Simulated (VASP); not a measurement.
Write the native input for VASP 6.6.1 that does the following.

| Quantity | Value |
| --- | --- |
| Task | G0W0 quasiparticle levels |
| Functional | PBEsol |
| Potentials or basis | VASP PAW PBE potentials, release 64 (B_GW, As_GW, Al_GW) |
| Cutoff | 500 eV |
| k mesh | 4 × 4 × 2 |
| Occupations | gaussian, width 0.01 eV |
| Spin | no spin polarisation |
| Dipole correction | no |
| GW scheme | G0W0 |
| GW iterations | 1 |
| Cutoff of the response function | 60 |
| Frequency points | 48 |
| Empty bands | 96 |
| Further INCAR settings | ALGO = EVGW0; EDIFF = 1e-08; NBANDS = 104 |

The system is AlBAs2.

```
B As Al
1.0
     3.66088    0.00000    0.00000
     0.00000    3.66088    0.00000
     0.00000    0.00000    5.41298
B As Al
1 2 1
Direct
  0.00000 0.00000 0.00000
  0.00000 0.50000 0.21287
  0.50000 0.00000 0.78713
  0.50000 0.50000 0.50000
```

One way to write it, as run:

POSCAR

```
AlBAs2
1.0
    3.6608835434      0.0000000000      0.0000000000
    0.0000000000      3.6608835434      0.0000000000
    0.0000000000      0.0000000000      5.4129837993
B As Al
1 2 1
Direct
    0.0000000000      0.0000000000      0.0000000000
    0.0000000000      0.5000000000      0.2128693898
    0.5000000000      0.0000000000      0.7871306102
    0.5000000000      0.5000000000      0.5000000000
```

INCAR.step1

```
SYSTEM = AlBAs2
PREC = Accurate ; ENCUT = 500
EDIFF = 1E-8 ; ISMEAR = 0
SIGMA = 0.01 ; LREAL = .FALSE.
LASPH = .TRUE. ; NELM = 100
ALGO = Normal ; LWAVE = .TRUE.
LCHARG = .FALSE. ; GGA = PS
```

INCAR.step2

```
SYSTEM = AlBAs2
PREC = Accurate ; ENCUT = 500
EDIFF = 1E-8 ; ISMEAR = 0
SIGMA = 0.01 ; LREAL = .FALSE.
LASPH = .TRUE. ; NELM = 1
ALGO = Exact ; LWAVE = .TRUE.
LCHARG = .FALSE. ; GGA = PS
NBANDS = 104 ; LOPTICS = .TRUE.
ISTART = 1
```

INCAR.step3

```
SYSTEM = AlBAs2
PREC = Accurate ; ENCUT = 500
EDIFF = 1E-8 ; ISMEAR = 0
SIGMA = 0.01 ; LREAL = .FALSE.
LASPH = .TRUE. ; ALGO = EVGW0
LWAVE = .FALSE. ; LCHARG = .FALSE.
GGA = PS ; NELMGW = 1
NBANDS = 104 ; ENCUTGW = 60.0
NOMEGA = 48 ; PRECFOCK = Fast
ISTART = 1 ; NBANDSGW = 16
```

KPOINTS

```
Automatic mesh
0
G
  4 4 2
  0 0 0
```

Potentials or basis: VASP PAW PBE potentials, release 64 (B_GW, As_GW, Al_GW).

Command:

```console
$ cat potpaw_PBE.64/B_GW/POTCAR potpaw_PBE.64/As_GW/POTCAR potpaw_PBE.64/Al_GW/POTCAR > POTCAR
$ cp INCAR.step1 INCAR
$ mpirun -np 1 vasp_std > vasp.out
$ cp INCAR.step2 INCAR
$ mpirun -np 1 vasp_std > vasp.out
$ cp INCAR.step3 INCAR
$ mpirun -np 1 vasp_std > vasp.out
```

Results of the run:

```json
{
 "Band gap on the k mesh, mean-field level": "0.61 eV, direct",
 "Quasiparticle gap": "1.04 eV",
 "Least direct quasiparticle gap": "1.04 eV"
}
```

Caveat: the k points lie up to 0.58 Å⁻¹ apart; screening cutoff and mesh are small and nothing is extrapolated, so the quasiparticle values aren't converged.

Run time: 8.5 min on 1 thread of Intel Xeon 8259CL, on a shared host, peak memory 1.2 GiB.

Checking the settings:

There is a warning in the output of the VASP run above:

```
Automatic setting of frequency mesh for GW failed. Frequency mesh
properly not suitable for determining QP energies. Consider
increasing number of kpoints.
```

The frequency grid, with NOMEGA = 48 and OMEGAMAX left to VASP, is too coarse for a Kohn–Sham gap of 0.61 eV. The warning speaks of k-points, but it appears when OMEGAMAX/NOMEGA is more than about half the Kohn–Sham gap, and a denser frequency grid ends it on the same k mesh.

So the calculation was run again with these lines in the INCAR, and nothing else changed:

```
NOMEGA = 112
OMEGAMAX = 30
```

The warning no longer appears. A third run, with NOMEGA = 208, tests whether that is enough.

|  | first run | second run | third run |
| --- | --- | --- | --- |
| quasiparticle gap (eV) | 1.04 | 1.05 | 1.03 |

Here the coarse grid did little harm: the three gaps lie within 0.02 eV. That could only be known by checking. The k mesh, the bands and the response cutoff are unchanged, so this says nothing about their convergence.

All runs used VASP 6.6.1, the later ones in a build with local bug fixes that don't change this comparison. The second took 220 s on one core of an Intel Xeon 6975P-C, on a shared host.
